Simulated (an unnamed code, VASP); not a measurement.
# SiGe in two plane-wave programs, part 2 of 3

One calculation is typed for both programs; each brings its own data sets. How far apart do they land? The cell is taken from a series of runs on this material, whose earlier steps may have relaxed, scaled, displaced or heated it; both programs get it as it stands.

VASP 6.6.1 and the unnamed code.

So far: The starting structure; the unnamed code: zone-centre phonons, PBE, pair 1.

## Step 3: VASP: zone-centre phonons, PBE, pair 1

Level of this step: PBE; plane waves and PAW (Si, Ge_d) (VASP).

The same cell, functional, mesh and smearing now go to VASP, with its own data sets.

Lines of VASP's logs that name or quote its potential files are left out.

Contents of INCAR:

```
SYSTEM = SiGe
PREC = Accurate
ENCUT = 500
EDIFF = 1E-08
NELM = 120
ISMEAR = 1
SIGMA = 0.2
LREAL = .FALSE.
ALGO = Normal
GGA = PE
NBANDS = 15
LORBIT = 11
LWAVE = .FALSE.
LCHARG = .FALSE.
ISIF = 2
LDIPOL = .TRUE.
IDIPOL = 3
DIPOL = 0.5 0.5 0.402
LVHAR = .TRUE.
IBRION = 8
LASPH = .TRUE.
GGA_COMPAT = .FALSE.
NELMDL = -8
KPAR = 2
```

Contents of POSCAR:

```
SiGe
1.0
    3.9412624906      0.0000000000      0.0000000000
   -1.9706312453      3.3449687711      0.0000000000
    0.0000000000      0.0000000000     24.9000000000
Si Ge
1 1
Direct
    0.3323274735      0.6646549471      0.4136394627
    0.6676725265      0.3353450529      0.3895733887
```

Contents of KPOINTS:

```
Automatic mesh
0
Gamma
12 12 1
0 0 0
```

Potentials, in the order of the species: Si and Ge_d (PBE family, release 64).

On the command line:

```sh
$ mpirun -np 2 vasp_std
```

Numbers of over 12 decimals in the logs are rounded to 6 here.

The program printed:

```text
[banner, memory and clock lines left out]
running    2 mpi-ranks, on    1 nodes
 distrk:  each k-point on    1 cores,    2 groups
 distr:  one band on    1 cores,    1 groups

 POSCAR found type information on POSCAR SiGe
 POSCAR found :  2 types and       2 ions
 LDA part: xc-table for (Slater+PW92), standard interpolation
 POSCAR, INCAR and KPOINTS ok, starting setup
 FFT: planning ... GRIDC
 FFT: planning ... GRID_SOFT
 FFT: planning ... GRID
 WAVECAR not read
 entering main loop
       N       E                     dE             d eps       ncg     rms          rms(c)
DAV:   1     0.837185400264E+02    0.83719E+02   -0.78426E+03  1530   0.959E+02
DAV:   2    -0.671362139311E+00   -0.84390E+02   -0.81502E+02  1592   0.200E+02
DAV:   3    -0.860595999478E+01   -0.79346E+01   -0.79108E+01  1643   0.743E+01
DAV:   4    -0.898377630463E+01   -0.37782E+00   -0.37759E+00  1819   0.201E+01
DAV:   5    -0.900428249317E+01   -0.20506E-01   -0.20505E-01  1907   0.389E+00
DAV:   6    -0.900460991655E+01   -0.32742E-03   -0.32742E-03  1938   0.505E-01
DAV:   7    -0.900462748822E+01   -0.17572E-04   -0.17572E-04  2076   0.104E-01
DAV:   8    -0.900462800544E+01   -0.51722E-06   -0.51703E-06  2051   0.170E-02    0.381E+00
DAV:   9    -0.885042720182E+01    0.15420E+00   -0.86295E-02  1738   0.196E+00    0.225E+00
DAV:  10    -0.876056459416E+01    0.89863E-01   -0.20512E-01  1787   0.305E+00    0.224E-01
DAV:  11    -0.876090595771E+01   -0.34136E-03   -0.21215E-02  1731   0.114E+00    0.153E-01
DAV:  12    -0.875973606587E+01    0.11699E-02   -0.14160E-03  2014   0.249E-01    0.101E-01
DAV:  13    -0.875854954767E+01    0.11865E-02   -0.54574E-04  1731   0.103E-01    0.328E-02
DAV:  14    -0.875815541443E+01    0.39413E-03   -0.36567E-04  1745   0.764E-02    0.325E-02
[...]
DAV:  21    -0.875896198016E+01   -0.49683E-04   -0.37059E-06  1577   0.478E-03    0.420E-04
DAV:  22    -0.875896481613E+01   -0.28360E-05   -0.32503E-08  1634   0.114E-03    0.268E-04
DAV:  23    -0.875897203247E+01   -0.72163E-05   -0.29649E-07  1331   0.126E-03    0.207E-04
DAV:  24    -0.875897264006E+01   -0.60759E-06   -0.92340E-09  1448   0.378E-04    0.105E-04
DAV:  25    -0.875897310769E+01   -0.46763E-06   -0.83544E-09  1274   0.309E-04    0.986E-05
DAV:  26    -0.875897313014E+01   -0.22450E-07   -0.20000E-10  1436   0.158E-04    0.406E-05
DAV:  27    -0.875897314404E+01   -0.13898E-07   -0.95673E-11  1135   0.909E-05    0.888E-06
DAV:  28    -0.875897314880E+01   -0.47562E-08    0.89055E-11  1219   0.517E-05
   1 F= -.87589731E+01 E0= -.87585173E+01  d E =-.136768E-02
 Linear response reoptimize wavefunctions to high precision
DAV:   1    -0.875897314958E+01   -0.78671E-09    0.11664E-10  1149   0.320E-05
DAV:   2    -0.875897314955E+01    0.31832E-10    0.13131E-10  1408   0.199E-05
 Linear response DOF=           6
 Linear response progress:
  Degree of freedom:   1/  6
       N       E                     dE             d eps       ncg     rms          rms(c)
RMM:   1    -0.206678511369E-01   -0.20668E-01    0.44101E-03  4868   0.134E+00
RMM:   2    -0.177964246999E-01    0.28714E-02   -0.35890E-03  3782   0.467E-01    0.857E-02
RMM:   3    -0.178710765685E-01   -0.74652E-04    0.38536E-05  3926   0.160E-01    0.517E-02
RMM:   4    -0.180634908580E-01   -0.19241E-03   -0.58756E-05  4191   0.746E-02    0.493E-03
RMM:   5    -0.180485287318E-01    0.14962E-04   -0.81292E-06  4675   0.220E-02    0.336E-03
RMM:   6    -0.180360533528E-01    0.12475E-04   -0.85727E-07  4577   0.817E-03    0.107E-03
RMM:   7    -0.180366568627E-01   -0.60351E-06   -0.16402E-07  4402   0.320E-03    0.282E-04
RMM:   8    -0.180370991931E-01   -0.44233E-06   -0.57134E-08  4994   0.118E-03    0.886E-05
RMM:   9    -0.180373050282E-01   -0.20584E-06   -0.21637E-08  4673   0.227E-04    0.325E-05
RMM:  10    -0.180373167952E-01   -0.11767E-07   -0.10509E-08  4600   0.926E-05    0.120E-05
RMM:  11    -0.180373470712E-01   -0.30276E-07    0.77198E-10  4837   0.488E-05    0.598E-06
RMM:  12    -0.180373507652E-01   -0.36940E-08    0.10999E-08  5040   0.203E-05    0.314E-06
 first order change of Fermi-energy   0.18974E-02
 force on displaced ion       1 direction 1 : -13.509   0.028  -0.001
 Linear response progress:
  Degree of freedom:   2/  6
       N       E                     dE             d eps       ncg     rms          rms(c)
RMM:   1    -0.200202805282E-01   -0.20020E-01    0.81926E-03  2764   0.138E+00
RMM:   2    -0.175109008450E-01    0.25094E-02   -0.31702E-03  2218   0.448E-01    0.852E-02
RMM:   3    -0.176080886754E-01   -0.97188E-04    0.14948E-04  2325   0.152E-01    0.514E-02
RMM:   4    -0.178133257319E-01   -0.20524E-03   -0.56600E-05  2445   0.722E-02    0.486E-03
RMM:   5    -0.177977846223E-01    0.15541E-04   -0.69694E-06  2698   0.202E-02    0.336E-03
RMM:   6    -0.177865029158E-01    0.11282E-04   -0.88316E-07  2664   0.741E-03    0.104E-03
RMM:   7    -0.177867684041E-01   -0.26549E-06   -0.10100E-07  2589   0.271E-03    0.236E-04
RMM:   8    -0.177872708631E-01   -0.50246E-06   -0.29230E-08  2820   0.943E-04    0.759E-05
RMM:   9    -0.177874794922E-01   -0.20863E-06    0.70321E-09  2622   0.267E-04    0.332E-05
RMM:  10    -0.177874772893E-01    0.22029E-08    0.24466E-11  2659   0.109E-04    0.997E-06
 first order change of Fermi-energy  -0.13257E-02
[...]
RMM:  15    -0.250739492230E-01   -0.52374E-07    0.84867E-09  2691   0.144E-04    0.156E-05
RMM:  16    -0.250742007339E-01   -0.25151E-06   -0.21839E-08  2691   0.117E-04    0.733E-06
RMM:  17    -0.250743728391E-01   -0.17211E-06   -0.13941E-08  2678   0.510E-05    0.465E-06
RMM:  18    -0.250747379783E-01   -0.36514E-06   -0.17833E-08  2761   0.486E-05    0.204E-06
RMM:  19    -0.250748008611E-01   -0.62883E-07    0.33863E-09  2634   0.237E-05    0.138E-06
RMM:  20    -0.250748985052E-01   -0.97644E-07   -0.47005E-08  2775   0.189E-05    0.571E-07
RMM:  21    -0.250749103353E-01   -0.11830E-07    0.38055E-08  2508   0.108E-05    0.317E-07
RMM:  22    -0.250749179036E-01   -0.75684E-08   -0.37398E-09  2683   0.843E-06    0.167E-07
 first order change of Fermi-energy  -0.24237E+00
 force on displaced ion       1 direction 3 :  -0.000   0.105  -1.877
 Linear response progress:
  Degree of freedom:   4/  6
       N       E                     dE             d eps       ncg     rms          rms(c)
RMM:   1    -0.186810618177E+00   -0.18681E+00    0.73766E+00  2590   0.563E+01
RMM:   2    -0.194846012870E+00   -0.80354E-02   -0.16559E-02  4128   0.963E-01    0.940E-02
RMM:   3    -0.194992794601E+00   -0.14678E-03   -0.11735E-03  4276   0.303E-01    0.548E-02
RMM:   4    -0.195062440325E+00   -0.69646E-04   -0.14488E-04  4404   0.118E-01    0.508E-03
RMM:   5    -0.195063090216E+00   -0.64989E-06   -0.22348E-05  4689   0.465E-02    0.262E-03
RMM:   6    -0.195055947062E+00    0.71432E-05   -0.28138E-06  4706   0.185E-02    0.611E-04
RMM:   7    -0.195056639596E+00   -0.69253E-06   -0.67964E-07  4862   0.782E-03    0.307E-04
RMM:   8    -0.195057930703E+00   -0.12911E-05   -0.13486E-07  4840   0.328E-03    0.144E-04
RMM:   9    -0.195058437630E+00   -0.50693E-06    0.11202E-08  4821   0.147E-03    0.502E-05
RMM:  10    -0.195058208832E+00    0.22880E-06   -0.28222E-09  4794   0.710E-04    0.233E-05
RMM:  11    -0.195058237310E+00   -0.28478E-07   -0.18920E-08  4989   0.325E-04    0.109E-05
RMM:  12    -0.195058300022E+00   -0.62712E-07   -0.29801E-08  4695   0.154E-04    0.563E-06
RMM:  13    -0.195058292974E+00    0.70481E-08   -0.21901E-08  5026   0.847E-05    0.341E-06
 first order change of Fermi-energy  -0.19860E-02
 force on displaced ion       2 direction 1 : -13.485   0.062   0.013
 Linear response progress:
  Degree of freedom:   5/  6
       N       E                     dE             d eps       ncg     rms          rms(c)
RMM:   1    -0.186507767869E+00   -0.18651E+00    0.74908E+00  1505   0.566E+01
RMM:   2    -0.194434733128E+00   -0.79270E-02   -0.16498E-02  2407   0.961E-01    0.935E-02
RMM:   3    -0.194582744638E+00   -0.14801E-03   -0.11738E-03  2499   0.304E-01    0.546E-02
RMM:   4    -0.194655595366E+00   -0.72851E-04   -0.14724E-04  2565   0.118E-01    0.497E-03
RMM:   5    -0.194656065921E+00   -0.47056E-06   -0.23067E-05  2710   0.460E-02    0.259E-03
RMM:   6    -0.194650206769E+00    0.58592E-05   -0.29356E-06  2764   0.177E-02    0.509E-04
RMM:   7    -0.194651566646E+00   -0.13599E-05   -0.58899E-07  2821   0.722E-03    0.283E-04
RMM:   8    -0.194652549310E+00   -0.98266E-06   -0.75272E-08  2816   0.292E-03    0.110E-04
RMM:   9    -0.194652805982E+00   -0.25667E-06   -0.10175E-08  2765   0.125E-03    0.335E-05
RMM:  10    -0.194652658066E+00    0.14792E-06    0.13801E-09  2775   0.575E-04    0.202E-05
RMM:  11    -0.194652742692E+00   -0.84626E-07    0.90289E-10  2804   0.260E-04    0.894E-06
RMM:  12    -0.194652811595E+00   -0.68903E-07   -0.12461E-09  2843   0.134E-04    0.424E-06
RMM:  13    -0.194652822577E+00   -0.10982E-07   -0.31968E-09  2820   0.751E-05    0.257E-06
RMM:  14    -0.194652855208E+00   -0.32631E-07    0.28491E-09  2904   0.521E-05    0.332E-06
RMM:  15    -0.194652835800E+00    0.19408E-07    0.69961E-09  2857   0.367E-05    0.863E-07
RMM:  16    -0.194652837849E+00   -0.20488E-08   -0.17752E-09  2808   0.302E-05    0.485E-07
 first order change of Fermi-energy  -0.73294E-03
 force on displaced ion       2 direction 2 :  -0.000 -13.691   0.100
 Linear response progress:
  Degree of freedom:   6/  6
       N       E                     dE             d eps       ncg     rms          rms(c)
RMM:   1    -0.198520431171E+00   -0.19852E+00    0.95632E+00  1510   0.650E+01
RMM:   2    -0.207146489340E+00   -0.86261E-02   -0.14957E-02  2663   0.925E-01    0.264E-01
RMM:   3    -0.198323767047E+00    0.88227E-02   -0.11616E-02  2380   0.659E-01    0.794E-02
RMM:   4    -0.197996303287E+00    0.32746E-03   -0.81934E-04  2443   0.314E-01    0.475E-02
RMM:   5    -0.198029030973E+00   -0.32728E-04   -0.32788E-04  2687   0.156E-01    0.223E-02
RMM:   6    -0.198275465510E+00   -0.24643E-03   -0.67916E-05  2476   0.717E-02    0.121E-02
RMM:   7    -0.198446362071E+00   -0.17090E-03   -0.25377E-05  2726   0.317E-02    0.521E-03
RMM:   8    -0.198518947246E+00   -0.72585E-04   -0.14060E-05  2663   0.142E-02    0.290E-03
RMM:   9    -0.198549021952E+00   -0.30075E-04   -0.14582E-05  2755   0.988E-03    0.148E-03
RMM:  10    -0.198562505072E+00   -0.13483E-04   -0.85616E-06  2546   0.901E-03    0.743E-04
RMM:  11    -0.198554175933E+00    0.83291E-05   -0.23318E-06  2577   0.547E-03    0.429E-04
RMM:  12    -0.198547598635E+00    0.65773E-05   -0.44211E-07  2628   0.202E-03    0.263E-04
RMM:  13    -0.198543231260E+00    0.43674E-05   -0.23083E-07  2573   0.301E-03    0.143E-04
RMM:  14    -0.198540895552E+00    0.23357E-05    0.31391E-09  2560   0.151E-03    0.629E-05
RMM:  15    -0.198540375472E+00    0.52008E-06    0.62064E-08  2778   0.448E-04    0.271E-05
RMM:  16    -0.198540502061E+00   -0.12659E-06    0.57407E-08  2731   0.213E-04    0.129E-05
RMM:  17    -0.198540717222E+00   -0.21516E-06    0.15109E-08  2894   0.131E-04    0.112E-05
RMM:  18    -0.198541490415E+00   -0.77319E-06   -0.10892E-08  2806   0.769E-05    0.513E-06
RMM:  19    -0.198541744268E+00   -0.25385E-06    0.22452E-08  2635   0.550E-05    0.332E-06
RMM:  20    -0.198542052473E+00   -0.30820E-06   -0.58183E-08  2744   0.489E-05    0.147E-06
RMM:  21    -0.198542078704E+00   -0.26231E-07    0.58264E-08  2815   0.293E-05    0.724E-07
RMM:  22    -0.198542098663E+00   -0.19960E-07   -0.23813E-09  2653   0.283E-05    0.441E-07
RMM:  23    -0.198542101855E+00   -0.31921E-08   -0.10370E-07  2677   0.265E-05    0.163E-07
RMM:  24    -0.198542102612E+00   -0.75689E-09    0.58238E-08  2651   0.251E-05    0.106E-07
 first order change of Fermi-energy   0.42722E+00
 force on displaced ion       2 direction 3 :  -0.000   0.095  -6.881
 Linear response finished
```

From OUTCAR (step 3):

```text
ion  position               nearest neighbor table
   1  0.332  0.665  0.414-   2 2.32   2 2.34   2 2.34
   2  0.668  0.335  0.390-   1 2.32   1 2.34   1 2.34

  LATTYP: Found a base centered orthorhombic cell.
 ALAT       =     3.9412624906
 B/A-ratio  =     1.6974097914
 C/A-ratio  =     6.3177725562

 Subroutine GETGRP returns: Found  2 space group operations
 (whereof  2 operations were pure point group operations)

The static configuration has the point symmetry C_1h.

 Found     43 irreducible k-points:

   k-points           NKPTS =     43   k-points in BZ     NKDIM =     43   number of bands    NBANDS=     15

   dimension x,y,z NGX =    30 NGY =   28 NGZ =  192
   dimension x,y,z NGXF=    60 NGYF=   56 NGZF=  384

   ENCUT  =  500.0 eV  36.75 Ry    6.06 a.u.   7.19  7.08 45.40*2*pi/ulx,y,z

   NELECT =      18.0000    total number of electrons

 k-points in reciprocal lattice and weights: Automatic mesh
   0.00000000  0.00000000  0.00000000       0.007
   0.08333333 -0.00000000  0.00000000       0.028
   0.16666667  0.00000000  0.00000000       0.028
   0.25000000  0.00000000  0.00000000       0.028
   0.33333333 -0.00000000  0.00000000       0.028
   0.41666667 -0.00000000  0.00000000       0.028
   0.50000000  0.00000000  0.00000000       0.014
   0.00000000  0.08333333  0.00000000       0.014
   0.08333333  0.08333333  0.00000000       0.028
[...]
0.16666667  0.41666667  0.00000000       0.014
   0.00000000  0.50000000  0.00000000       0.007

 dipolmoment           0.000000      0.000000      0.007207 electrons x Angstroem

 average (electrostatic) potential at core
       1 -92.7790       2 -82.2261

  Total        0.2937579      0.9722385     -0.0210191      0.0000000      0.0008898      0.0000000
  in kB        1.4337499      4.7452231     -0.1025883      0.0000000      0.0043431      0.0000000
  external PRESSURE =       2.0254616 kB  Pullay stress =       0.0000000 kB

  energy-cutoff  :      500.00
  volume of cell :      328.27
      direct lattice vectors                 reciprocal lattice vectors
     3.941262491  0.000000000  0.000000000     0.253725805  0.149478227  0.000000000
    -1.970631245  3.344968771  0.000000000     0.000000000  0.298956453  0.000000000
     0.000000000  0.000000000 24.900000000     0.000000000  0.000000000  0.040160643

 POSITION                                       TOTAL-FORCE (eV/Angst)
 -----------------------------------------------------------------------------------
     -0.00000      2.22325     10.29962         0.000000      0.002156     -0.007953
      1.97063      1.12172      9.70038         0.000000     -0.002156      0.007953
 -----------------------------------------------------------------------------------
    total drift:                                0.000054     -0.000598      0.001061

 Eigenvectors and eigenvalues of the dynamical matrix
 ----------------------------------------------------

   1 f  =   12.858959 THz    80.795225 2PiTHz  428.928718 cm-1    53.180359 meV
             X         Y         Z           dx          dy          dz
     -0.000000  2.223250 10.299623    -0.000000    0.849245   -0.008107
      1.970631  1.121719  9.700377     0.000000   -0.527904    0.005800

   2 f  =   12.764996 THz    80.204835 2PiTHz  425.794431 cm-1    52.791757 meV
             X         Y         Z           dx          dy          dz
     -0.000000  2.223250 10.299623     0.849379    0.000000   -0.000000
      1.970631  1.121719  9.700377    -0.527784   -0.000000    0.000000

   3 f  =    6.608951 THz    41.525262 2PiTHz  220.450869 cm-1    27.332412 meV
             X         Y         Z           dx          dy          dz
     -0.000000  2.223250 10.299623     0.000000    0.008067    0.654648
      1.970631  1.121719  9.700377     0.000000   -0.005380   -0.755872

   4 f/i=    0.002873 THz     0.018054 2PiTHz    0.095845 cm-1     0.011883 meV
             X         Y         Z           dx          dy          dz
     -0.000000  2.223250 10.299623    -0.000000    0.527931   -0.000552
      1.970631  1.121719  9.700377    -0.000000    0.849287   -0.000888

   5 f/i=    0.005067 THz     0.031834 2PiTHz    0.169004 cm-1     0.020954 meV
             X         Y         Z           dx          dy          dz
     -0.000000  2.223250 10.299623     0.527784    0.000000   -0.000000
      1.970631  1.121719  9.700377     0.849379    0.000000   -0.000000

   6 f/i=    2.049034 THz    12.874461 2PiTHz   68.348419 cm-1     8.474120 meV
             X         Y         Z           dx          dy          dz
     -0.000000  2.223250 10.299623     0.000000   -0.002506   -0.755891
      1.970631  1.121719  9.700377     0.000000    0.000383   -0.654693

 ELASTIC MODULI CONTR FROM IONIC RELAXATION (kBar)
 Direction    XX          YY          ZZ          XY          YZ          ZX
 --------------------------------------------------------------------------------
 XX        -903.0863   -855.3530   -846.2423     -0.0000    -19.9869     -0.0000
 YY        -855.3530   -919.9427   -851.5153      0.0000     24.2931      0.0000
 ZZ        -846.2423   -851.5153   -815.7466     -0.0000      0.9547     -0.0000
 XY          -0.0000      0.0000     -0.0000    -21.3883     -0.0000    -22.6205
 YZ         -19.9869     24.2931      0.9547     -0.0000    -17.4576     -0.0000
 ZX          -0.0000      0.0000     -0.0000    -22.6205     -0.0000    -23.9237
 --------------------------------------------------------------------------------

 vacuum level on the upper side and lower side of the slab         1.328         1.229
```

The gap is read on the k-mesh alone, so it is an upper bound where the band edges lie off the mesh. Energies printed during the response cycles are not total energies of the cell. The gap is under twice the smearing width, so the edge states are partly filled and the run can't tell a small gap from a semimetal. Methfessel-Paxton smearing is not meant for a cell with a gap.

## Step 4: Differences

Known differences besides the potentials themselves: the unnamed code cuts the interaction across the vacuum, VASP repeats the sheet with a dipole correction (LDIPOL); the cutoff is 420 eV in the unnamed code and 500 eV in VASP. Total energies have different zeros and are not compared.

Compared:

| quantity | unnamed code | VASP | difference |
| --- | --- | --- | --- |
| frequency 1 of the sorted lists (cm⁻¹) | 0.0 | -68.3 | +68.3 |

That frequency is where the two lists differ most. Here are all the zone-centre modes by rising frequency (cm⁻¹; imaginary ones negative). Three are rigid translations and should lie at zero:

| program | modes |
| --- | --- |
| unnamed code | 0.0, 0.0, 0.0, 200.9, 425.9, 430.1 |
| VASP | -68.3, -0.2, -0.1, 220.5, 425.8, 428.9 |

Not compared: the zone-centre modes one by one (VASP has an acoustic mode far from zero). Where the cell holds vacuum, a pressure given here is an average over it and none of the material.

## A fault in the set-up: the dipole correction in a response run

The input of VASP's phonon run in step 3 combines linear response (IBRION = 8) with the dipole correction (LDIPOL). VASP doesn't warn of that, but in this version the combination can spoil the modes that move atoms along the normal. The modes show it: a free slab can be moved in any direction at no cost, so three of them must be zero, yet only two lie within 10 cm⁻¹ of zero.

The rerun leaves the dipole correction out. Changes to INCAR:

```diff
-LDIPOL = .TRUE.
-IDIPOL = 3
-DIPOL = 0.5 0.5 0.402
-LVHAR = .TRUE.
-KPAR = 2
+KPAR = 8
```

KPAR shares the k points among the ranks. The runs of the test:

| run | LDIPOL |
| --- | --- |
| first run | on |
| rerun | off |
| finite displacements | on |

The modes in cm⁻¹, with imaginary ones negative and each column sorted, so that a row need not be the same vibration throughout:

| no. | first run | rerun | finite displacements | unnamed code, unchanged |
| --- | --- | --- | --- | --- |
| 1 | -68.3 | -1.3 | -0.8 | 0.0 |
| 2 | -0.2 | -0.2 | 0.0 | 0.0 |
| 3 | -0.1 | -0.1 | 0.0 | 0.0 |
| 4 | 220.5 | 200.1 | 200.4 | 200.9 |
| 5 | 425.8 | 425.8 | 424.9 | 425.9 |
| 6 | 428.9 | 428.9 | 429.0 | 430.1 |

Finite displacements (IBRION = 6) are an independent check, and do work with the dipole correction. Row by row, the rerun and that check differ by at most 1.0 cm⁻¹. The first run was on 2 MPI ranks of Intel Xeon 6975P-C (Granite Rapids), shared host. The new runs used another build of VASP 6.6.1, on 8 MPI ranks of AMD EPYC (Zen 4) in a virtual machine, shared host.

Row by row, the first run and the rerun differ most at no. 1 (-68.3 against -1.3 cm⁻¹) and no. 4 (220.5 against 200.1 cm⁻¹). Row by row, the rerun and the unnamed code differ by at most 1.3 cm⁻¹. These values supersede the first ones. Other numbers and conclusions above still rest on the first settings, and may be off too.

[end of part 2 of 3]

[Lines on the potential files, build, host, timing and source positions are cut from VASP's logs without a mark.]

[Logs are printed without paths, hosts, clocks, repeated set-up lines and the standing remarks that a program may print on its own settings, such as how far it seeks lower states.]

[Hosts, paths, dates, database ids (printed as entryN), source tags and the programs' standing remarks are cut or masked in the printed files.]

[VASP runs that did not converge can be left out without a line of their own.]
